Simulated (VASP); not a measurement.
# Rhodium with PBEsol: from relaxation to properties

What structure and properties does PBEsol give Rhodium, and how near are they to the measured ones? The steps: full relaxation (PBEsol), second relaxation, single point with fields (PBEsol), band structure (PBEsol), density of states (PBEsol), volume scan with PBEsol, fit for PBEsol, field gradients at the nuclei (PBEsol) and optical spectrum (PBEsol). The start is a cell from a database of measured crystal structures.

Main program and level: VASP 6.6.1; PBEsol; plane waves and PAW (Rh_pv).

Experimental background.

For Rh, fcc (bulk crystal), “Strong-coupling superconductivity of SrIr2 and SrRh2: Phonon engineering of metallic Ir and Rh” (2021, arxiv:2108.03692) quotes earlier work: lattice constant a (experimental lattice constant, quoted) 3.803 Å.

“Thermal equation of state of rhodium characterized by XRD in a resistively heated diamond anvil cell” (2024, pmc:11535440) quotes from earlier work for Rh, fcc (earlier literature experiment): bulk modulus (K0 from ultrasound) 264 ± 1 GPa [Literature ultrasound value quoted in a comparison table; probably adiabatic rather than …].

The database entry behind the starting cell differs from later determinations by our own check (an axis about 0.2 % short against later determinations), so it need not match the best structure at ambient conditions.

## Step 1: The starting structure

Before any relaxation, the start is as follows. Symmetry: Fm-3m, No. 225, cubic system. Conventional cell: a = 3.796 Å, b = 3.796 Å, c = 3.796 Å, α = 90.00°, β = 90.00°, γ = 90.00°. Nearest to Rh lie 12 Rh at 2.68 Å.

Coordinates:

```cif
data_structure
_symmetry_space_group_name_H-M 'P 1'
_symmetry_Int_Tables_number 1
_cell_length_a 2.6840
_cell_length_b 2.6840
_cell_length_c 2.6840
_cell_angle_alpha 60.000
_cell_angle_beta 60.000
_cell_angle_gamma 60.000
_cell_volume 13.67
loop_
_atom_site_label
_atom_site_type_symbol
_atom_site_fract_x
_atom_site_fract_y
_atom_site_fract_z
_atom_site_occupancy
Rh1 Rh 0.00000 0.00000 0.00000 1
```

## Step 2: Full relaxation (PBEsol)

The start need not lie at this functional's minimum. ISIF = 3 frees volume, shape and positions, and EDIFFG sets the threshold on forces and stress at which the search stops. PBEsol restores the gradient expansion of exchange and is tuned for the cells of solids.

Input file INCAR:

```
SYSTEM = Rh
PREC = Accurate
ENCUT = 400
EDIFF = 1E-06
NELM = 100
ISMEAR = 1
SIGMA = 0.2
LREAL = .FALSE.
ALGO = Normal
GGA = PS
NBANDS = 13
LORBIT = 11
LWAVE = .FALSE.
LCHARG = .FALSE.
KPAR = 2
IBRION = 2
NSW = 60
ISIF = 3
EDIFFG = -0.01
```

Input file POSCAR:

```
Rh
1.0
    0.0000000000      1.8978500000      1.8978500000
    1.8978500000      0.0000000000      1.8978500000
    1.8978500000      1.8978500000      0.0000000000
Rh
1
Direct
    0.0000000000      0.0000000000      0.0000000000
```

Input file KPOINTS:

```
Automatic mesh
0
Gamma
10 10 10
0 0 0
```

The projector-augmented-wave data sets are Rh_pv (PBE family, release 64).

Command:

```console
> mpirun -np 2 vasp_std
```

Log:

```text
[banner, memory and clock lines left out]
running    2 mpi-ranks, on    1 nodes
 distrk:  each k-point on    1 cores,    2 groups
 distr:  one band on    1 cores,    1 groups

 POSCAR found type information on POSCAR Rh
 POSCAR found :  1 types and       1 ions
|                                                                             |
|               ----> ADVICE to this user running VASP <----                  |
|                                                                             |
|     You enforced a specific xc type in the INCAR file but a different       |
|     [... a line on the potential file left out ...]
|     I HOPE YOU KNOW WHAT YOU ARE DOING!                                     |
|                                                                             |

 LDA part: xc-table for (Slater+PW92), standard interpolation
 POSCAR, INCAR and KPOINTS ok, starting setup
 FFT: planning ... GRIDC
 FFT: planning ... GRID_SOFT
 FFT: planning ... GRID
 WAVECAR not read
 entering main loop
       N       E                     dE             d eps       ncg     rms          rms(c)
DAV:   1     0.984630681489E+02    0.98463E+02   -0.77467E+03  1235   0.103E+03
DAV:   2    -0.758114935268E+01   -0.10604E+03   -0.10177E+03  1327   0.313E+02
DAV:   3    -0.877212740062E+01   -0.11910E+01   -0.11891E+01  1447   0.377E+01
[... 5 lines left out ...]
DAV:   9    -0.814389674762E+01    0.26761E-03   -0.58895E-04  1477   0.347E-01    0.172E-02
DAV:  10    -0.814390020237E+01   -0.34548E-05   -0.77190E-06  1432   0.359E-02    0.601E-03
DAV:  11    -0.814389996315E+01    0.23922E-06   -0.54167E-07  1097   0.721E-03
   1 F= -.81439000E+01 E0= -.81434102E+01  d E =-.814390E+01
 curvature:   0.00 expect dE= 0.000E+00 dE for cont linesearch  0.000E+00
 trial: gam= 0.00000 g(F)=  0.000E+00 g(S)=  0.255E-01 ort = 0.000E+00 (trialstep = 0.100E+01)
 search vector abs. value=  0.255E-01
 bond charge predicted
       N       E                     dE             d eps       ncg     rms          rms(c)
DAV:   1    -0.921333054642E+01   -0.10694E+01   -0.14443E+01  1262   0.563E+01    0.932E+00
DAV:   2    -0.813814740734E+01    0.10752E+01   -0.20671E+00  1237   0.204E+01    0.140E+00
DAV:   3    -0.811832517283E+01    0.19822E-01   -0.43264E-02  1442   0.278E+00    0.922E-01
DAV:   4    -0.811993809909E+01   -0.16129E-02   -0.52390E-03  1277   0.757E-01    0.200E-01
DAV:   5    -0.812029222030E+01   -0.35412E-03   -0.34348E-04  1427   0.199E-01    0.300E-02
DAV:   6    -0.812025241416E+01    0.39806E-04   -0.14459E-05  1317   0.534E-02    0.189E-03
DAV:   7    -0.812025239728E+01    0.16874E-07   -0.10054E-07   831   0.392E-03
   2 F= -.81202524E+01 E0= -.81197679E+01  d E =0.236476E-01
 trial-energy change:    0.023648  1 .order    0.025072   -0.025546    0.075691
 step:   0.2689(harm=  0.2523)  dis= 0.00000  next Energy=    -8.147363 (dE=-0.346E-02)
 bond charge predicted
       N       E                     dE             d eps       ncg     rms          rms(c)
DAV:   1    -0.874974701931E+01   -0.62949E+00   -0.82022E+00  1232   0.435E+01    0.531E+00
DAV:   2    -0.815074942565E+01    0.59900E+00   -0.12352E+00  1232   0.154E+01    0.136E+00
DAV:   3    -0.814625762436E+01    0.44918E-02   -0.15273E-02  1312   0.155E+00    0.703E-01
DAV:   4    -0.814729398542E+01   -0.10364E-02   -0.25550E-03  1297   0.581E-01    0.111E-01
DAV:   5    -0.814743866629E+01   -0.14468E-03   -0.12060E-04  1437   0.116E-01    0.281E-02
DAV:   6    -0.814742601528E+01    0.12651E-04   -0.66614E-06  1307   0.358E-02    0.388E-03
DAV:   7    -0.814742578230E+01    0.23298E-06   -0.45787E-08   751   0.251E-03
   3 F= -.81474258E+01 E0= -.81469341E+01  d E =-.352582E-02
 curvature:  -0.13 expect dE=-0.111E-05 dE for cont linesearch -0.111E-05
 trial: gam=-0.01826 g(F)=  0.269E-66 g(S)=  0.884E-05 ort = 0.475E-03 (trialstep = 0.854E+00)
 search vector abs. value=  0.316E-08
 reached required accuracy - stopping structural energy minimisation
```

It took 3.2 s on 2 MPI ranks of Intel Xeon 6975P-C (Granite Rapids), shared host; peak memory 0.23 GiB; 5.5 s of CPU time.

Lines that name or quote the potential files are left out of all logs, and their timing lines are given in words.

Parts of OUTCAR (step 2):

```text
ion  position               nearest neighbor table
   1  0.000  0.000  0.000-

  LATTYP: Found a face centered cubic cell.
 ALAT       =     3.7957000000

 Subroutine GETGRP returns: Found 48 space group operations
 (whereof 48 operations were pure point group operations)

The static configuration has the point symmetry O_h .

 Found     47 irreducible k-points:

   k-points           NKPTS =     47   k-points in BZ     NKDIM =     47   number of bands    NBANDS=     13

   dimension x,y,z NGX =    18 NGY =   18 NGZ =   18
   dimension x,y,z NGXF=    36 NGYF=   36 NGZF=   36

   ENCUT  =  400.0 eV  29.40 Ry    5.42 a.u.   4.38  4.38  4.38*2*pi/ulx,y,z

   NELECT =      15.0000    total number of electrons

 k-points in reciprocal lattice and weights: Automatic mesh
   0.00000000  0.00000000  0.00000000       0.001
   0.10000000  0.00000000  0.00000000       0.008
   0.20000000  0.00000000  0.00000000       0.008
   0.30000000  0.00000000  0.00000000       0.008
   0.40000000  0.00000000  0.00000000       0.008
   0.50000000  0.00000000  0.00000000       0.004
   0.10000000  0.10000000  0.00000000       0.006
   0.20000000  0.10000000  0.00000000       0.024
   0.30000000  0.10000000  0.00000000       0.024
[...]
-0.30000000  0.40000000  0.20000000       0.024
  -0.30000000  0.50000000  0.20000000       0.012

 average (electrostatic) potential at core
       1 -70.3891

 E-fermi :  12.2031

 k-point     1 :       0.0000    0.0000    0.0000
  band No.  band energies     occupation
    ...
      5       8.9559      2.00000
      6       8.9559      2.00000
      7       8.9559      2.00000
      8      11.1499      2.00000
      9      11.1499      2.00000
     10      28.0788      0.00000
     11      32.4709      0.00000
     12      33.6589      0.00000
     13      33.6589      0.00000

 k-point     2 :       0.1000    0.0000    0.0000
  band No.  band energies     occupation
    ...
      5       8.7847      2.00000
      6       9.1085      2.00000
      7       9.1085      2.00000
      8      11.0698      2.00000
      9      11.0698      2.00000
     10      28.6596      0.00000
     11      31.8050      0.00000
     12      32.4765      0.00000
     13      34.2630      0.00000

 k-point     3 :       0.2000    0.0000    0.0000
  band No.  band energies     occupation
    ...
      5       8.5964      2.00000
      6       9.3431      2.00000
      7       9.3431      2.00000
      8      11.0915      2.00000
      9      11.0915      2.00000
     10      28.8558      0.00000
     11      29.7304      0.00000
     12      32.4733      0.00000
     13      35.8761      0.00000

  Total       -0.0078152     -0.0078152     -0.0078152      0.0000000     -0.0000000      0.0000000
  in kB       -0.9310147     -0.9310147     -0.9310147      0.0000000     -0.0000000      0.0000000
  external PRESSURE =      -0.9310147 kB  Pullay stress =       0.0000000 kB

  energy-cutoff  :      400.00
  volume of cell :       13.45
      direct lattice vectors                 reciprocal lattice vectors
    -0.000000000  1.887504879  1.887504879    -0.264899978  0.264899978  0.264899978
     1.887504879 -0.000000000  1.887504879     0.264899978 -0.264899978  0.264899978
     1.887504879  1.887504879  0.000000000     0.264899978  0.264899978 -0.264899978

 POSITION                                       TOTAL-FORCE (eV/Angst)
 -----------------------------------------------------------------------------------
      0.00000      0.00000      0.00000         0.000000      0.000000     -0.000000
 -----------------------------------------------------------------------------------
    total drift:                                0.000000     -0.000000      0.000000

  FREE ENERGIE OF THE ION-ELECTRON SYSTEM (eV)
  ---------------------------------------------------
  free  energy   TOTEN  =        -8.1474257823 eV

  energy  without entropy=       -8.1459508069  energy(sigma->0) =       -8.14693412

 reached required accuracy - stopping structural energy minimisation

 total charge
# of ion       s       p       d       tot
------------------------------------------
    1        0.420   6.320   7.076  13.816

[... 3 further parts left out ...]
```

CONTCAR:

```
Rh
   1.00000000000000
    -0.0000000000000000    1.8875048788596256    1.8875048788596256
     1.8875048788596256   -0.0000000000000000    1.8875048788596256
     1.8875048788596256    1.8875048788596256    0.0000000000000000
  Rh
     1
Direct
     0.0000000000000000    0.0000000000000000    0.0000000000000000
```

This run has no spin polarisation. Its electron count is odd, so without a moment it is a metal by construction. The k-mesh is coarse for a metal. The PAW data sets were made with PBE, which is usual practice but a small mismatch for other functionals. The run keeps the 48 symmetry operations of its start, so it cannot find a distortion of lower symmetry.

Step by step:

| step | energy less that of the first step (eV) | largest force (eV/Å) | pressure (GPa) | volume (Å³) |
| --- | --- | --- | --- | --- |
| 1 | 0.0000 | 0.0000 | -4.92 | 13.67 |
| 2 | 0.0236 | 0.0000 | 15.51 | 12.86 |
| 3 | -0.0035 | 0.0000 | -0.09 | 13.45 |

| conventional cell, symmetrised | before | after | change |
| --- | --- | --- | --- |
| a (Å) | 3.796 | 3.775 | -0.5 % |
| b (Å) | 3.796 | 3.775 | -0.5 % |
| c (Å) | 3.796 | 3.775 | -0.5 % |
| volume (Å³/atom) | 13.67 | 13.45 | -1.6 % |

Final coordinates:

```xyz
1
Lattice="0.0000 1.8875 1.8875 1.8875 0.0000 1.8875 1.8875 1.8875 0.0000" Properties=species:S:1:pos:R:3 pbc="T T T"
Rh    0.0000    0.0000    0.0000
```

This step gave:

| Quantity | Value |
| --- | --- |
| electrons | 15 |
| bands | 13 |
| irreducible k-points | 47 |
| symmetry operations | 48 |
| free energy (TOTEN) | -8.147 eV |
| energy at zero smearing | -8.147 eV |
| Fermi energy | 12.20 eV |
| pressure | -0.09310 GPa |
| metallic, judged on the points sampled | yes |
| SCF cycles over all ionic steps | 25 |

It ends with forces that vanish by symmetry and a pressure of -0.09 GPa. The volume lies -1.6 % from that of the database's start, part of which can be the thermal and zero-point expansion of its experiment.

## Step 3: Second relaxation

The basis stayed that of the start cell while the cell moved. A rerun from the cell reached resets it; the error of the finite cutoff stays.

INCAR is that of step 2.

Input file POSCAR:

```
Rh
1.0
    0.0000000000      1.8875048789      1.8875048789
    1.8875048789      0.0000000000      1.8875048789
    1.8875048789      1.8875048789      0.0000000000
Rh
1
Direct
    0.0000000000      0.0000000000      0.0000000000
```

KPOINTS is that of step 2.

Command:

```console
> mpirun -np 2 vasp_std
```

Log:

```text
[banner, memory and clock lines left out]
running    2 mpi-ranks, on    1 nodes
 distrk:  each k-point on    1 cores,    2 groups
 distr:  one band on    1 cores,    1 groups

 POSCAR found type information on POSCAR Rh
 POSCAR found :  1 types and       1 ions
 [... a notice as in an earlier step ...]

 LDA part: xc-table for (Slater+PW92), standard interpolation
 POSCAR, INCAR and KPOINTS ok, starting setup
 FFT: planning ... GRIDC
 FFT: planning ... GRID_SOFT
 FFT: planning ... GRID
 WAVECAR not read
 entering main loop
       N       E                     dE             d eps       ncg     rms          rms(c)
DAV:   1     0.102544310284E+03    0.10254E+03   -0.76850E+03  1251   0.102E+03
DAV:   2    -0.742124707905E+01   -0.10997E+03   -0.10493E+03  1292   0.321E+02
DAV:   3    -0.876906989380E+01   -0.13478E+01   -0.13462E+01  1447   0.400E+01
[... 3 lines left out ...]
DAV:   7    -0.815077703658E+01    0.18353E-01   -0.10356E-01  1487   0.265E+00    0.152E+00
DAV:   8    -0.814600592944E+01    0.47711E-02   -0.90345E-03  1362   0.135E+00    0.127E-01
DAV:   9    -0.814571197056E+01    0.29396E-03   -0.62924E-04  1447   0.361E-01    0.147E-02
DAV:  10    -0.814571616218E+01   -0.41916E-05   -0.90305E-06  1427   0.373E-02    0.718E-03
DAV:  11    -0.814571552602E+01    0.63616E-06   -0.12023E-06  1064   0.139E-02
   1 F= -.81457155E+01 E0= -.81452234E+01  d E =-.814572E+01
 curvature:   0.00 expect dE= 0.000E+00 dE for cont linesearch  0.000E+00
 trial: gam= 0.00000 g(F)=  0.293E-64 g(S)=  0.384E-04 ort = 0.000E+00 (trialstep = 0.100E+01)
 search vector abs. value=  0.384E-04
 bond charge predicted
       N       E                     dE             d eps       ncg     rms          rms(c)
DAV:   1    -0.814732426608E+01   -0.16081E-02   -0.22079E-02  1242   0.222E+00    0.299E-01
DAV:   2    -0.814569392781E+01    0.16303E-02   -0.32235E-03  1262   0.796E-01    0.506E-02
DAV:   3    -0.814567513759E+01    0.18790E-04   -0.54262E-05  1372   0.952E-02    0.276E-02
DAV:   4    -0.814568211551E+01   -0.69779E-05   -0.10774E-05  1302   0.377E-02    0.200E-03
DAV:   5    -0.814568186597E+01    0.24954E-06   -0.19196E-07   806   0.634E-03
   2 F= -.81456819E+01 E0= -.81451896E+01  d E =0.336601E-04
 trial-energy change:    0.000034  1 .order    0.000033   -0.000038    0.000104
 step:   0.2689(harm=  0.2689)  dis= 0.00000  next Energy=    -8.145721 (dE=-0.517E-05)
 bond charge predicted
       N       E                     dE             d eps       ncg     rms          rms(c)
DAV:   1    -0.814660149487E+01   -0.91938E-03   -0.11820E-02  1242   0.163E+00    0.217E-01
DAV:   2    -0.814573457215E+01    0.86692E-03   -0.17303E-03  1242   0.582E-01    0.376E-02
DAV:   3    -0.814572193810E+01    0.12634E-04   -0.28360E-05  1367   0.689E-02    0.203E-02
DAV:   4    -0.814572037092E+01    0.15672E-05   -0.56906E-06  1297   0.274E-02    0.142E-03
DAV:   5    -0.814572046472E+01   -0.93805E-07   -0.97579E-08   721   0.450E-03
   3 F= -.81457205E+01 E0= -.81452283E+01  d E =-.493870E-05
 curvature:  -0.13 expect dE=-0.480E-07 dE for cont linesearch -0.480E-07
 trial: gam= 0.00000 g(F)=  0.469E-63 g(S)=  0.357E-06 ort =-0.370E-05 (trialstep = 0.854E+00)
 search vector abs. value=  0.357E-06
 reached required accuracy - stopping structural energy minimisation
```

It took 2.8 s on 2 MPI ranks; peak memory 0.22 GiB; 4.8 s of CPU time.

Parts of OUTCAR (step 3):

```text
  LATTYP: Found a face centered cubic cell.
 ALAT       =     3.7750097578

The static configuration has the point symmetry O_h .

 Found     47 irreducible k-points:

   ENCUT  =  400.0 eV  29.40 Ry    5.42 a.u.   4.35  4.35  4.35*2*pi/ulx,y,z

   NELECT =      15.0000    total number of electrons

 E-fermi :  12.2154

 k-point     1 :       0.0000    0.0000    0.0000
  band No.  band energies     occupation
    ...
      5       8.9648      2.00000
      6       8.9648      2.00000
      7       8.9648      2.00000
      8      11.1610      2.00000
      9      11.1610      2.00000
     10      28.0901      0.00000
     11      32.4830      0.00000
     12      33.6738      0.00000
     13      33.6738      0.00000

 k-point     2 :       0.1000    0.0000    0.0000
  band No.  band energies     occupation
    ...
      5       8.7937      2.00000
      6       9.1176      2.00000
      7       9.1176      2.00000
      8      11.0809      2.00000
      9      11.0809      2.00000
     10      28.6717      0.00000
     11      31.8197      0.00000
     12      32.4886      0.00000
     13      34.2786      0.00000

  Total        0.0015704      0.0015704      0.0015704      0.0000000     -0.0000000      0.0000000
  in kB        0.1871953      0.1871953      0.1871953      0.0000000     -0.0000000      0.0000000
  external PRESSURE =       0.1871953 kB  Pullay stress =       0.0000000 kB

  energy-cutoff  :      400.00
  volume of cell :       13.44
      direct lattice vectors                 reciprocal lattice vectors
     0.000000000  1.887105891  1.887105891    -0.264955985  0.264955985  0.264955985
     1.887105891 -0.000000000  1.887105891     0.264955985 -0.264955985  0.264955985
     1.887105891  1.887105891 -0.000000000     0.264955985  0.264955985 -0.264955985

 POSITION                                       TOTAL-FORCE (eV/Angst)
 -----------------------------------------------------------------------------------
      0.00000      0.00000      0.00000         0.000000      0.000000      0.000000
 -----------------------------------------------------------------------------------
    total drift:                                0.000000     -0.000000      0.000000

  FREE ENERGIE OF THE ION-ELECTRON SYSTEM (eV)
  ---------------------------------------------------
  free  energy   TOTEN  =        -8.1457204647 eV

  energy  without entropy=       -8.1442438588  energy(sigma->0) =       -8.14522826

 total charge
# of ion       s       p       d       tot
------------------------------------------
    1        0.420   6.321   7.077  13.817

[... 6 parts as in an earlier step ...]

[... 5 further parts left out ...]
```

CONTCAR:

```
Rh
   1.00000000000000
     0.0000000000000000    1.8871058907766662    1.8871058907766662
     1.8871058907766662   -0.0000000000000000    1.8871058907766662
     1.8871058907766662    1.8871058907766662   -0.0000000000000000
  Rh
     1
Direct
     0.0000000000000000    0.0000000000000000    0.0000000000000000
```

Little changed from the start: no atom moved by 0.005 Å and no cell edge by 0.1 %.

Numbers from this step:

* free energy (TOTEN): -8.146 eV
* energy at zero smearing: -8.145 eV
* Fermi energy: 12.22 eV
* pressure: 0.01872 GPa
* SCF cycles over all ionic steps: 21

It ends with forces that vanish by symmetry and a pressure of 0.02 GPa. The volume moved by only 0.06 %, so the volume is settled.

## A fault in the set-up: too low a cutoff for the pressure

The scan discussed here is shown in a later part, not in this one.

This study has ENCUT = 400 eV for its scan of the volume. The stress converges more slowly with the cutoff than energy differences do. VASP takes it at a fixed set of plane waves, and what an incomplete set leaves out, the Pulay stress, makes the pressure too low and a relaxed cell too small. VASP doesn't warn of that. The scan shows it: its pressures should equal -dE/dV of its own energies, but lie 1.4 GPa below on average.

The scan's 7 single points are repeated at higher cutoffs. Changes from the first run's INCAR to the rerun's:

```diff
-ENCUT = 400
+ENCUT = 680
```

Started by `mpirun -np 2 vasp_std`, the last run ends with:

```text
DAV:   9    -0.811259413672E+01    0.26849E-03   -0.58533E-04  1557   0.352E-01    0.220E-02
DAV:  10    -0.811259643167E+01   -0.22949E-05   -0.80284E-06  1448   0.356E-02    0.743E-03
DAV:  11    -0.811259671081E+01   -0.27915E-06   -0.13837E-06  1153   0.159E-02
   1 F= -.81125967E+01 E0= -.81121172E+01  d E =-.143841E-02
```

The runs side by side (E is the free energy, in a Birch-Murnaghan fit):

| run | ENCUT (eV) | pressure less -dE/dV (GPa) | volume at zero pressure (Å³/atom) | volume at the energy's minimum (Å³/atom) | wall time |
| --- | --- | --- | --- | --- | --- |
| first runs | 400 | -1.35 | 13.440 | 13.502 | 13 s on 2 ranks, 7 runs |
| the same again | 400 | -1.35 | 13.440 | 13.502 | 15 s on 2 ranks, 7 runs |
| test | 520 | -0.13 | 13.494 | 13.500 | 15 s on 2 ranks, 7 runs |
| rerun | 680 | -0.07 | 13.497 | 13.500 | 20 s on 2 ranks, 7 runs |

The last two rows agree within 0.003 Å³/atom and 0.06 GPa, so the tabulated values have converged to about that. The first runs were on 2 MPI ranks of Intel Xeon 6975P-C (Granite Rapids), shared host. The later ones used another build of VASP 6.6.1, on AMD EPYC (Zen 3 and Zen 4) in virtual machines on shared hosts, so their times compare only roughly.

At the higher cutoff the two pressures agree within 0.08 GPa on average. The volume at zero pressure goes from 13.440 to 13.497 Å³/atom, while the volume at the energy's minimum goes from 13.502 to 13.500 Å³/atom. So pressures above at the first cutoff are too low by about 1.3 GPa, and a cell relaxed on them is too small by about 0.4 % in volume. The properties computed on that cell weren't redone in this section.

(Continued in part 2 of 4.)

[Lines on the potential files, build, host, timing and source positions are cut from VASP's logs without a mark.]

[Logs are printed without paths, hosts, clocks, repeated set-up lines and the standing remarks that a program may print on its own settings, such as how far it seeks lower states.]

[Hosts, paths, dates, database ids (printed as entryN), source tags and the programs' standing remarks are cut or masked in the printed files.]

[In band tables of VASP the shares of atoms and orbitals are scaled to a sum of 1 inside the atoms' spheres.]
